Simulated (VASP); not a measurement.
Crystal: MgO.

```xyz
2
Lattice="2.8940 0.0000 0.0000 -1.4470 2.5062 0.0000 0.0000 0.0000 2.6395" Properties=species:S:1:pos:R:3 pbc="T T T"
Mg    0.0000    0.0000    0.0000
O     0.0000    1.6708    1.3197
```

This cell differs from its parent crystal: strain -0.015 along x and y, -0.015 along z.

Base run:

* Program: VASP 6.6.1
* Functional: LDA
* Potentials or basis: VASP PAW LDA potentials, release 64 (Mg_sv, O)
* Cutoff: 600 eV
* k mesh: 9 × 9 × 8
* Occupations: gaussian, width 0.05 eV
* Spin: no spin polarisation

Its results: band gap on the k mesh 3.32 eV, indirect (least direct gap 3.73 eV); pressure -3.2 GPa.

Question: The run is repeated on the same cell with these changes: potentials or basis from VASP PAW LDA potentials, release 64 (Mg_sv, O) to VASP PAW LDA potentials, release 64 (Mg, O); cutoff from 600 eV to 520 eV; further incar settings from ALGO = Normal; EDIFF = 1e-06; NBANDS = 15 to ALGO = Normal; EDIFF = 1e-06; NBANDS = 11; valence electrons from 16 to 8. What comes out?

Answer: Band gap on the k mesh 3.29 eV, indirect (least direct gap 3.71 eV); pressure -5.0 GPa.

Caveats: the cutoff is under 1.25 times the usual one of these potentials, so pressure, stress and relaxed cells hold a basis-set (Pulay) error (some runs).

A k mesh can miss the band edges.

Refining the calculation:

A setting needs another look in one of the VASP runs behind these results (MgO, LDA, 9×9×8 mesh, Mg_sv). ENCUT = 600 eV leaves little margin over the default cutoff (ENMAX) of the Mg_sv potential. An incomplete basis shows most in the stress, where it acts as a false pressure (Pulay stress), and so also in a relaxed cell. The usual choice for stresses is about 1.3 times the largest ENMAX.

So the calculation was run again with this line in the INCAR, all else as before:

```
ENCUT = 650
```

|  | first run | second run |
| --- | --- | --- |
| pressure (GPa) | -3.17 | -3.52 |
| gap on the k mesh (eV) | 3.32 | 3.31 |

With the change the pressure falls by 0.35 GPa. As far as this setting goes, the second run's values are the better ones. The other settings and the input cell are as before, and weren't tested.

Both runs used VASP 6.6.1, the later one in a build with local bug fixes that don't change this comparison. The second took 10 s on one core of an Intel Xeon Platinum 8259CL, on a shared host.

Launch command of the runs: `mpirun -np 1 vasp_std > vasp.out`
